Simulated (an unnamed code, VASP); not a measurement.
# Cross-check of Ge between VASP and the unnamed code, part 2 of 2

Aim: how closely do two programs agree when they are given the same cell, functional and k mesh? The cell is taken from a series of runs on this material, whose earlier steps may have relaxed, scaled, displaced or heated it; both programs get it as it stands.

VASP 6.6.1 and the unnamed code.

So far: The starting structure; VASP: zone-centre phonons, PBE, pair 1.

### 3. The unnamed code: zone-centre phonons, PBE, pair 1

Level of this step: the unnamed code beside VASP: Kohn-Sham DFT, plane waves, PBE (unnamed code).

The unnamed code runs on its PAW soft_1 files.

The same cell, functional, mesh and smearing now go to the unnamed code, which takes its cutoff from its data sets.

The input, input.yaml:

```yaml
crystal:
  lattice:
    - [4.0030710029, 0.0, 0.0]
    - [-2.0015355015, 3.5017789714, 0.0]
    - [0.0, 0.0, 25.16]
  atoms:
    - { symbol: Ge, position: [0.333800215, 0.6676004301, 0.4110730767] }
    - { symbol: Ge, position: [0.666199785, 0.3323995699, 0.3838394829] }
  periodic: [true, true, false]
kpoints:
  mp_grid: { grid: [12, 12, 1] }
hamiltonian:
  xc: pbe
  pseudopotentials: { kind: paw, paw: { folder: soft_1 } }
scf:
  occupations: { method: methfessel_paxton, width: 0.2 }
output:
  eigenvalues: true
phonons:
  method: dfpt
```

The run is started by

```
$ dft run input.yaml --threads 4 --pin off --max-ram 16384MiB --backend cpu --events-out ev --progress --plain --runs-dir out
```

Numbers of over 12 decimals in the logs are rounded to 6 here.

Output:

```text
Warning: crystal.symmetry: narrowed to the stabiliser of the run's FFT grids — unitary ops 4 → 2. A phonons.method: dfpt run fills in the rows of the dynamical matrix that it does not solve by its symmetry operations, which is exact only for operations that map its FFT grids onto themselves: filled in by any other, the frequencies could depend on the order in which like atoms are typed, or, by more than the grids' own error, on where the crystal sits among the grids' points. Excluded: 2 operations. The run can therefore solve more perturbations, solve them on more k-points, or both, and cost more. [rest of the remark cut]
Engine: dft, aarch64-unknown-linux-gnu
Pseudopotentials: kind: paw
Pseudopotential: Ge, paw, valence charge 14, recommended cutoff 420 eV (normal), soft_1/Ge.paw
Functional definition: PBE
  parameter kappa = 0.804
  parameter beta = 0.066725
  exchange = pbe_x(kappa = kappa, mu = beta*pi^2/3)
  correlation = pbe_c(beta = beta)
Crystal: 2 atoms, lattice volume = 352.690 Å³
Basis set: ecut = 420 eV, 6917 PW (Γ), exchange–correlation on 54×54×360 points (8 copies of the dense FFT grid, shifted against one another)
Bands: 18, of which v1, the nominal top of the filled ones, is band 14 counted from 1 (13 counted from 0)
Symmetry: 4 space group operations
k-points: 43 of 144 (irreducible under 2 space group operations, time reversal used)
Non-local potential: Ge, projectors of the file, l = 0: 2, l = 1: 2, l = 2: 3, l = 3: 1
PAW form: soft (Blöchl's): semilocal exchange-correlation on the pseudo side does not see the compensation charge
PAW one-centre angular grid: Ge, 590 points (default); XC on 64 Gauss nodes
Initial density: superposition of atomic densities (neutral atoms: chi_scale 0, normalization atom)
Initial wavefunctions: pseudopotential atomic-orbital guess
Functional: x = pbe(κ = 0.804, μ = 0.219515), c = pbe(β = 0.066725)
iter 1 solved again at ethr=1.91e-3 eV; its pass at ethr=3.10e-3 eV (dr2=5.35e-1 eV) is discarded
SCF iter   1: F=—  HF=-8589.157798 eV  |F-HF|=—  |Δ(HF+E_count)|=         —  Δρ=1.15e-2  dr2=5.40e-1  ethr=1.91e-3  ⟨swp⟩=1.3  Hψ=5887  notcnv=0
preconditioner: auto → LDOS  [metal: Δε(μ)=0.026 eV  Ē_g=8.832 eV  σ=0.200 eV  W_gap=0.11  n_scr=14 (ndim 8)  ℏωp=5.6 eV  f_vac=0.789  D(μ)=0.23/eV (n_scr^D=2)  β→1.0]
SCF iter   2: F=—  HF=-8589.045636 eV  |F-HF|=—  |Δ(HF+E_count)|=   1.12e-1  S|Δr|=    0.00e0  Δρ=2.97e-3  dr2=5.63e-2  ethr=1.91e-3  ⟨swp⟩=4.1  Hψ=2065  notcnv=0
SCF iter   3: F=—  HF=-8589.022961 eV  |F-HF|=—  |Δ(HF+E_count)|=   2.27e-2  S|Δr|=    0.00e0  Δρ=6.94e-4  dr2=2.17e-3  ethr=2.01e-4  ⟨swp⟩=3.5  Hψ=1667  notcnv=0
SCF iter   4: F=—  HF=-8589.022179 eV  |F-HF|=—  |Δ(HF+E_count)|=   7.81e-4  S|Δr|=    0.00e0  Δρ=9.05e-5  dr2=2.36e-5  ethr=7.74e-6  ⟨swp⟩=2.9  Hψ=1562  notcnv=0
SCF iter   5: F=—  HF=-8589.022150 eV  |F-HF|=—  |Δ(HF+E_count)|=   2.93e-5  S|Δr|=    0.00e0  Δρ=5.50e-5  dr2=7.48e-6  ethr=8.43e-8  ⟨swp⟩=3.0  Hψ=1966  notcnv=0
SCF iter   6: F=—  HF=-8589.022140 eV  |F-HF|=—  |Δ(HF+E_count)|=   1.05e-5  S|Δr|=    0.00e0  Δρ=1.20e-5  dr2=3.63e-7  ethr=2.67e-8  ⟨swp⟩=2.0  Hψ=1408  notcnv=0
SCF iter   7: F=—  HF=-8589.022146 eV  |F-HF|=—  |Δ(HF+E_count)|=   6.58e-6  S|Δr|=    0.00e0  Δρ=2.17e-6  dr2=1.70e-8  ethr=1.30e-9  ⟨swp⟩=2.8  Hψ=1500  notcnv=0
SCF iter   8: F=—  HF=-8589.022146 eV  |F-HF|=—  |Δ(HF+E_count)|=   4.91e-9  S|Δr|=    0.00e0  Δρ=3.46e-7  dr2=6.05e-10  ethr=6.07e-11  ⟨swp⟩=3.0  Hψ=1567  notcnv=0
SCF iter   9: F=-8589.022146 eV  HF=-8589.022146 eV  |F-HF|=3.20e-10  |Δ(HF+E_count)|=   1.41e-9  S|Δr|=    0.00e0  Δρ=3.64e-8  dr2=4.23e-12  ethr=1.00e-12  ⟨swp⟩=11.0  Hψ=6382  notcnv=0
SCF 1 converged in 9 iterations: F = -8589.022146 eV  dr2 = 4.23e-12
  greatest PAW one-centre occupation: 0.998 electrons in one spin orbital (limit 2), on the Ge atom at site 1 (counted from 0), in its partial waves of l = 2
DFPT response loops at Γ: preconditioner auto → none (partly filled bands, converged f_vac=0.804); β = 0.50; Broyden in place of MSR1
SCF converged after 9 iterations
Stability not checked: this state was not tested for a lower state beside it, because cold or Methfessel-Paxton smearing, or corrected tetrahedra, fill the levels in a way that the test cannot read (fill_not_monotonic; see scf.lower_state_search)
Free energy (F): -8589.022146 eV
Harris-Foulkes:  -8589.022146 eV  (|F-HF|=3.20e-10)
Internal energy: -8589.020848 eV  (E = F + TS)
E sigma→0 (E₀):  -8589.021822 eV
Entropy (-TS):   -0.001298 eV (-0.649 meV/atom)
Fermi energy:    -4.465369 eV
Step filling:    the computed levels leave a gap of 0.0216 eV = 0.1 smearing widths at the electron count; against every level under it full and every level over it empty, smearing changes F+E_penalty+E_count by -1.260 meV and its σ→0 estimate by -0.935 meV
--- Per-component energies (eV) ---
  E_band       = -651.638000
  E_kinetic    = 183.064503
  E_local      = -32818.725235  (includes V_loc(G=0)·N_el)
  E_nonlocal   = 432.003540
  E_hartree    = 16127.967394
  E_xc         = -142.073775
  E_vxc        = -128.233143  (∫ρ·V_xc dr)
  E_paw        = -4022.549205  (= ΣΔE_a)
  E_vpaw       = -575.682539  (= ΣTr[D̂ρ^β])
  E_aug_tail   = 0.000032  (compensation charges beyond the density's cutoff)
  E_ewald      = 11651.291899
  E_smearing   = -0.001298  (= −TS)
  E_closure    = 0.000000  (closes the sum)
  Σ components = -8589.022146   (vs F -8589.022146, Δ=0.00e0)
--- Band table (eV; the first three rows and the last of 43) ---
  k-point 0: bands = [... 10 lower, -15.7676, -7.9971, -4.9454, -4.8613, -3.8770, -2.1622, -0.5785, -0.5345]
  k-point 1: bands = [... 10 lower, -15.6919, -8.0519, -5.8040, -5.0191, -3.0034, -2.1269, -0.6783, -0.2465]
  k-point 2: bands = [... 10 lower, -15.4663, -8.4510, -6.5661, -5.3820, -2.3725, -2.0643, -0.4214, 0.1002]
  k-point 42: bands = [... 10 lower, -13.8164, -11.4608, -7.7011, -5.4888, -3.4299, 0.0775, 0.5091, 0.6164]
--- Phonons (Γ-DFPT): 6 representative perturbations + reference, on 43 of 144 k-points (Σ response iterations 21) ---
  ASR residual: 8.327e-5 → 0.000e0 eV/Å²; symmetrization residual: 5.124e-6 eV/Å²
  The last average, over the group as it would stand without the narrowing to the FFT grids, took up to 2.585e-26 eV/Å² of the zone centre's force constants
  ASR residual per site (eV/Å²): 8.33e-5 3.03e-5
  Γ frequencies (cm⁻¹): 0.00 0.00 0.00 170.27 286.61 288.08
  non-analytic LO–TO correction: not included (Born effective charges unavailable; polar crystals: no LO–TO splitting at Γ)
```

Wall time 39 s (4 threads of Arm Neoverse V2, shared host); peak memory 1.3 GiB.

### 4. Differences

Known differences besides the potentials themselves: the unnamed code cuts the interaction across the vacuum, VASP repeats the sheet with a dipole correction (LDIPOL); the cutoff is 420 eV in the unnamed code and 500 eV in VASP. Total energies have different zeros and are not compared.

Compared:

```csv
quantity,unnamed code,VASP,difference
optical mode 1 (cm⁻¹),170.3,170.8,-0.29 %
optical mode 2 (cm⁻¹),286.6,286.3,+0.11 %
optical mode 3 (cm⁻¹),288.1,291.1,-1.05 %
```

Modes are paired by rising frequency, not by their patterns, so a pair may set unlike modes beside each other; they are those without the splitting of longitudinal modes. Where the cell holds vacuum, a pressure given here is an average over it and none of the material.

### 5. VASP: zone-centre phonons, PBE, pair 2

Second derivatives magnify differences that forces hide, and they need a tight electronic threshold.

The input, INCAR:

```
SYSTEM = Ge
PREC = Accurate
ENCUT = 500
EDIFF = 1E-08
NELM = 120
ISMEAR = 1
SIGMA = 0.2
LREAL = .FALSE.
ALGO = Normal
GGA = PE
NBANDS = 20
LORBIT = 11
LWAVE = .FALSE.
LCHARG = .FALSE.
ISIF = 2
LDIPOL = .TRUE.
IDIPOL = 3
DIPOL = 0.5 0.5 0.397
LVHAR = .TRUE.
IBRION = 8
LASPH = .TRUE.
GGA_COMPAT = .FALSE.
NELMDL = -8
KPAR = 2
```

The input, POSCAR:

```
Ge
1.0
    4.0435060635      0.0000000000      0.0000000000
   -2.0217530318      3.4667611817      0.0000000000
    0.0000000000      0.0000000000     25.1600000000
Ge
2
Direct
    0.3328543158      0.6657086316      0.4110730918
    0.6671456842      0.3342913684      0.3838394678
```

The input, KPOINTS:

```
Automatic mesh
0
Gamma
12 12 1
0 0 0
```

The projector-augmented-wave data sets are Ge_d (PBE family, release 64).

The run is started by

```
$ mpirun -np 2 vasp_std
```

Output:

```text
[... set-up lines as in an earlier step ...]
 entering main loop
       N       E                     dE             d eps       ncg     rms          rms(c)
DAV:   1     0.153967740857E+03    0.15397E+03   -0.13889E+04  2064   0.139E+03
DAV:   2     0.811565636849E+01   -0.14585E+03   -0.14289E+03  2356   0.268E+02
DAV:   3    -0.752660326130E+01   -0.15642E+02   -0.15578E+02  2232   0.112E+02
DAV:   4    -0.820630736014E+01   -0.67970E+00   -0.67916E+00  2232   0.271E+01
[...]
DAV:  25    -0.807627620319E+01   -0.71779E-07   -0.12969E-10  1560   0.337E-04    0.224E-05
DAV:  26    -0.807627624933E+01   -0.46136E-07    0.20722E-10  1620   0.159E-04    0.504E-06
DAV:  27    -0.807627625751E+01   -0.81845E-08    0.63564E-10  1608   0.948E-05
   1 F= -.80762763E+01 E0= -.80758413E+01  d E =-.130492E-02
 Linear response reoptimize wavefunctions to high precision
DAV:   1    -0.807627626016E+01   -0.26503E-08    0.70668E-10  1572   0.579E-05
DAV:   2    -0.807627626015E+01    0.90949E-11    0.73862E-10  1368   0.383E-05
 Linear response DOF=           3
 Linear response progress:
[...]
RMM:  12    -0.194478756788E+00   -0.11238E-06    0.40123E-09  3502   0.180E-04    0.516E-06
RMM:  13    -0.194478726565E+00    0.30223E-07    0.80786E-09  3238   0.114E-04    0.493E-06
RMM:  14    -0.194478724478E+00    0.20876E-08    0.17591E-10  3724   0.705E-05    0.681E-06
 first order change of Fermi-energy   0.13454E-01
 force on displaced ion       1 direction 2 :   0.000 -11.097   0.061
 Linear response progress:
  Degree of freedom:   3/  3
       N       E                     dE             d eps       ncg     rms          rms(c)
RMM:   1    -0.205448809048E+00   -0.20545E+00    0.87244E+00  1738   0.521E+01
RMM:   2    -0.201294948615E+00    0.41539E-02   -0.54913E-02  2819   0.476E+00    0.247E-01
RMM:   3    -0.197189378692E+00    0.41056E-02   -0.18843E-02  2903   0.146E+00    0.630E-02
RMM:   4    -0.197678600478E+00   -0.48922E-03   -0.32679E-03  3025   0.561E-01    0.467E-02
[...]
RMM:  21    -0.198268176152E+00   -0.26034E-07    0.55628E-10  3476   0.423E-05    0.803E-07
RMM:  22    -0.198268202159E+00   -0.26007E-07   -0.47595E-09  3271   0.441E-05    0.872E-07
RMM:  23    -0.198268207271E+00   -0.51114E-08   -0.37730E-09  3348   0.394E-05    0.210E-07
 first order change of Fermi-energy  -0.14524E+00
 force on displaced ion       1 direction 3 :  -0.000   0.056  -3.889
 Linear response finished
```

OUTCAR, selected parts (step 5):

```text
  Total        0.0964000      0.3896264     -0.0307259     -0.0000000      0.0005024     -0.0000000
  in kB        0.4379201      1.7699716     -0.1395799     -0.0000000      0.0022821     -0.0000000
  external PRESSURE =       0.6894373 kB  Pullay stress =       0.0000000 kB

 POSITION                                       TOTAL-FORCE (eV/Angst)
 -----------------------------------------------------------------------------------
     -0.00000      2.30785     10.34260        -0.000000      0.000911      0.000498
      2.02175      1.15891      9.65740         0.000000     -0.000911     -0.000498
 -----------------------------------------------------------------------------------
    total drift:                               -0.000000     -0.000005     -0.000048

[... 1 part as in an earlier step ...]

[... 1 further part left out ...]
```

### 6. The unnamed code: zone-centre phonons, PBE, pair 2

The same cell, functional, mesh and smearing now go to the unnamed code, which takes its cutoff from its data sets.

The cell is taken from a series of runs on this material, whose earlier steps may have relaxed, scaled, displaced or heated it; both programs get it as it stands.

input.yaml, the sections that differ from step 3:

```yaml
crystal:
  lattice:
    - [4.0435060635, 0.0, 0.0]
    - [-2.0217530318, 3.4667611817, 0.0]
    - [0.0, 0.0, 25.16]
  atoms:
    - { symbol: Ge, position: [0.3328543158, 0.6657086316, 0.4110730918] }
    - { symbol: Ge, position: [0.6671456842, 0.3342913684, 0.3838394678] }
  periodic: [true, true, false]
# kpoints, hamiltonian, scf, output, phonons: as in step 3
```

The run is started by

```
$ dft run input.yaml --threads 4 --pin off --max-ram 16384MiB --backend cpu --events-out ev --progress --plain --runs-dir out
```

Output:

```text
[...]
Crystal: 2 atoms, lattice volume = 352.690 Å³
Basis set: ecut = 420 eV, 6925 PW (Γ), exchange–correlation on 60×60×360 points (8 copies of the dense FFT grid, shifted against one another)
Bands: 18, of which v1, the nominal top of the filled ones, is band 14 counted from 1 (13 counted from 0)
Symmetry: 4 space group operations
[...]
k-point 2: bands = [... 10 lower, -15.4596, -8.4161, -6.5289, -5.4819, -2.4810, -2.0507, -0.3445, 0.1086]
  k-point 42: bands = [... 10 lower, -13.8539, -11.4435, -7.6824, -5.5102, -3.4255, 0.1796, 0.5642, 0.6957]
[...]
ASR residual: 7.564e-5 → 0.000e0 eV/Å²; symmetrization residual: 1.424e-6 eV/Å²
[...]
ASR residual per site (eV/Å²): 7.56e-5 5.65e-5
  Γ frequencies (cm⁻¹): 0.00 0.00 0.00 170.26 286.51 288.17
[...]
[key lines of the parts left out:]
SCF converged after 9 iterations
Free energy (F): -8589.022159 eV
Fermi energy:    -4.465361 eV
```

Wall time 38 s (4 threads of Arm Neoverse V2, shared host); peak memory 1.3 GiB.

### 7. Side by side

Both answers:

```csv
quantity,unnamed code,VASP,difference
optical mode 1 (cm⁻¹),170.3,170.7,-0.24 %
optical mode 2 (cm⁻¹),286.5,288.3,-0.63 %
optical mode 3 (cm⁻¹),288.2,289.0,-0.30 %
```

Modes are paired by rising frequency, not by their patterns, so a pair may set unlike modes beside each other; they are those without the splitting of longitudinal modes. Where the cell holds vacuum, a pressure given here is an average over it and none of the material.

### 8. Summary of results

| Property | Result |
| --- | --- |
| r.m.s. difference of the optical zone-centre modes, each program's sorted by frequency (zone-centre phonons, PBE, pair 1) | 1.8 cm⁻¹ |
| difference in optical mode 3 (zone-centre phonons, PBE, pair 1) | -1.1 % |
| r.m.s. difference of the optical zone-centre modes, each program's sorted by frequency (zone-centre phonons, PBE, pair 2) | 1.2 cm⁻¹ |
| difference in optical mode 2 (zone-centre phonons, PBE, pair 2) | -0.6 % |

The r.m.s. difference of the optical zone-centre modes, each program's sorted by frequency is 1.8 cm⁻¹ (zone-centre phonons, PBE, pair 1). Among the rows given in per cent, the largest difference of the zone-centre phonons, PBE, pair 1 pair is in optical mode 3, -1.1 %. Among the rows given in per cent, the largest difference of the zone-centre phonons, PBE, pair 2 pair is in optical mode 2, -0.6 %. Such differences can come from data sets, numerical settings and the points named under the comparisons, not from the functional's error against experiment.

### Rerun: the dipole correction in a response run

The input of VASP's phonon run in step 5 combines linear response (IBRION = 8) with the dipole correction (LDIPOL). VASP doesn't warn of that, but in this version the combination can spoil the modes that move atoms along the normal.

The rerun leaves the dipole correction out. Changes to INCAR:

```diff
-LDIPOL = .TRUE.
-IDIPOL = 3
-DIPOL = 0.5 0.5 0.397
-LVHAR = .TRUE.
-KPAR = 2
+KPAR = 4
```

KPAR shares the k points among the ranks. Before and after:

| run | LDIPOL |
| --- | --- |
| first run | on |
| rerun | off |
| finite displacements | on |

The modes in cm⁻¹, with imaginary ones negative and each column sorted, so that a row need not be the same vibration throughout:

| no. | first run | rerun | finite displacements | unnamed code, unchanged |
| --- | --- | --- | --- | --- |
| 1 | 0.0 | 0.0 | 0.0 | 0.0 |
| 2 | 0.0 | 0.0 | 0.0 | 0.0 |
| 3 | 0.0 | 0.0 | 0.0 | 0.0 |
| 4 | 170.7 | 169.8 | 169.9 | 170.3 |
| 5 | 288.3 | 288.3 | 286.1 | 286.5 |
| 6 | 289.0 | 289.0 | 288.1 | 288.2 |

Finite displacements (IBRION = 6) are an independent check, and do work with the dipole correction. Row by row, the rerun and that check differ by at most 2.3 cm⁻¹. Differences are taken before rounding. The first run was on 2 MPI ranks of Intel Xeon Platinum 8375C at 2.90GHz (Ice Lake), shared host. The new runs used another build of VASP 6.6.1, on 4 MPI ranks of AMD EPYC (Zen 4) in a virtual machine, shared host.

Other runs of this study shared this setting, and were rerun too (modes are numbered from the lowest):

| run | quantity | first | rerun |
| --- | --- | --- | --- |
| PBE phonon run, first cell vector 4.003 Å | mode 4 (cm⁻¹) | 170.8 | 169.9 |
|  | mode 5 (cm⁻¹) | 286.3 | 286.3 |

Row by row, the first run and the rerun differ by at most 0.9 cm⁻¹. Row by row, the rerun and the unnamed code differ by at most 1.8 cm⁻¹. The other numbers above are still those of the first settings.

[Lines on the potential files, build, host, timing and source positions are cut from VASP's logs without a mark.]

[Logs are printed without paths, hosts, clocks, repeated set-up lines and the standing remarks that a program may print on its own settings, such as how far it seeks lower states.]

[Hosts, paths, dates, database ids (printed as entryN), source tags and the programs' standing remarks are cut or masked in the printed files.]

[VASP runs that did not converge can be left out without a line of their own.]
